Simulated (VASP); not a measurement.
Crystal: MgSe.

```xyz
8
Lattice="4.1539 -0.0463 0.0022 -4.2341 7.4106 -0.1347 0.0035 -0.1235 6.8155" Properties=species:S:1:pos:R:3 pbc="T T T"
Mg    2.0384    1.0486    3.2928
Mg    0.2856    4.7152    3.3831
Mg   -0.2518    2.2691    0.0602
Mg   -2.2239    6.2132   -0.1063
Se    2.0617    1.2728    5.7981
Se   -0.0046    4.9036    5.8161
Se   -0.0587    2.5826    2.5515
Se   -1.8341    6.3066    2.2681
```

The cell was built by a generator and needn't be a form met in nature.

- Program: VASP 6.6.1
- Task: relaxation of cell and atoms
- Functional: PBE
- Potentials or basis: VASP PAW PBE potentials, release 64 (Mg, Se)
- Cutoff: 520 eV
- k mesh: 5 × 5 × 3
- Occupations: gaussian, width 0.05 eV
- Spin: no spin polarisation

At the start: pressure 3.6 GPa; volume 26.05 Å³/atom.

Task: Where does the relaxation end?

Result: Over 27 steps the energy falls by 165.1 meV/atom and the volume is 26.89 Å³/atom (+3.2 %); space group P6_3mc (No. 186, to 0.05 Å).

Step by step:
| step | energy change (eV) | largest force (eV/Å) | pressure (GPa) | volume (Å³) |
| --- | --- | --- | --- | --- |
| 1 | 0.0000 | 2.3232 | 3.62 | 208.40 |
| 2 | -0.9134 | 0.7483 | -2.15 | 226.29 |
| 3 | -0.9152 | 0.7650 | -1.94 | 225.14 |
| 4 | -1.0960 | 0.6424 | -0.48 | 216.37 |
| 5 | -1.1288 | 0.5279 | 0.62 | 211.07 |
| 6 | -1.1846 | 0.3227 | 0.41 | 212.05 |
| 7 | -1.2093 | 0.3422 | 0.23 | 213.15 |
| 8 | -1.2454 | 0.2242 | -0.21 | 215.18 |
| 9 | -1.2546 | 0.2415 | -0.45 | 216.56 |
| 10 | -1.2735 | 0.1599 | 0.17 | 213.91 |
| 11 | -1.2754 | 0.1680 | 0.38 | 212.91 |
| 12 | -1.2899 | 0.1311 | 0.13 | 214.27 |
| 13 | -1.2931 | 0.1771 | -0.04 | 215.14 |
| 14 | -1.3004 | 0.1167 | -0.09 | 215.38 |
| 15 | -1.3024 | 0.0893 | -0.11 | 215.58 |
| 16 | -1.3078 | 0.0856 | -0.01 | 215.11 |
| 17 | -1.3108 | 0.0922 | 0.12 | 214.53 |
| 18 | -1.3137 | 0.0674 | -0.03 | 215.23 |
| 19 | -1.3143 | 0.0857 | -0.18 | 215.98 |
| 20 | -1.3144 | 0.0768 | -0.14 | 215.78 |
| 21 | -1.3165 | 0.0796 | -0.01 | 215.23 |
| 22 | -1.3168 | 0.0810 | 0.08 | 214.79 |
| 23 | -1.3188 | 0.0605 | 0.04 | 215.00 |
| 24 | -1.3193 | 0.0709 | -0.01 | 215.21 |
| 25 | -1.3203 | 0.0353 | -0.02 | 215.29 |
| 26 | -1.3203 | 0.0378 | -0.02 | 215.29 |
| 27 | -1.3208 | 0.0257 | 0.02 | 215.11 |

Final structure:
```cif
data_structure
_symmetry_space_group_name_H-M 'P 1'
_symmetry_Int_Tables_number 1
_cell_length_a 4.2608
_cell_length_b 8.5003
_cell_length_c 6.8637
_cell_angle_alpha 89.983
_cell_angle_beta 89.897
_cell_angle_gamma 120.081
_cell_volume 215.11
loop_
_atom_site_label
_atom_site_type_symbol
_atom_site_fract_x
_atom_site_fract_y
_atom_site_fract_z
_atom_site_occupancy
Mg1 Mg 0.68241 0.17118 0.49291 1
Mg2 Mg 0.68269 0.67184 0.49404 1
Mg3 Mg 0.34272 0.33774 0.99402 1
Mg4 Mg 0.34975 0.83821 0.99302 1
Se1 Se 0.67806 0.17229 0.87182 1
Se2 Se 0.68326 0.67175 0.87253 1
Se3 Se 0.34921 0.33817 0.37226 1
Se4 Se 0.34879 0.83765 0.37187 1
```

The PBE cell relaxation behind this (8 atoms in its input) needed 2.9 min on 4 MPI ranks of Intel Xeon 6975P-C (Granite Rapids). Launch command: `mpirun -np 4 vasp_std > vasp.out`. The host was shared, so the time is rough.

Refining the calculation:

The output of the VASP run above holds a warning:

```
You have a (more or less) 'small supercell' and for smaller cells
it is recommended to use the reciprocal-space projection scheme!
The real-space optimization is not efficient for small cells and it
is also less accurate ...
Therefore, set LREAL=.FALSE. in the INCAR file.
```

LREAL = Auto evaluates the projectors on a real-space grid. That approximation is meant to save time in large cells, and LREAL = .FALSE. avoids its error.

The run was repeated with this line in the INCAR, all else as before:

```
LREAL = .FALSE.
```

The warning no longer appears.

|  | first run | second run |
| --- | --- | --- |
| relaxed volume per atom (Å³) | 26.89 | 26.88 |
| relaxed length of the first cell vector (Å) | 4.261 | 4.256 |
| relaxed length of the second cell vector (Å) | 8.500 | 8.507 |
| relaxed length of the third cell vector (Å) | 6.864 | 6.861 |

Here the values hardly move, which could only be known by checking.

Both runs used VASP 6.6.1, the later one in a build with local bug fixes. The second took 20 min on one core of an Intel Xeon Platinum 8375C, on a shared host.
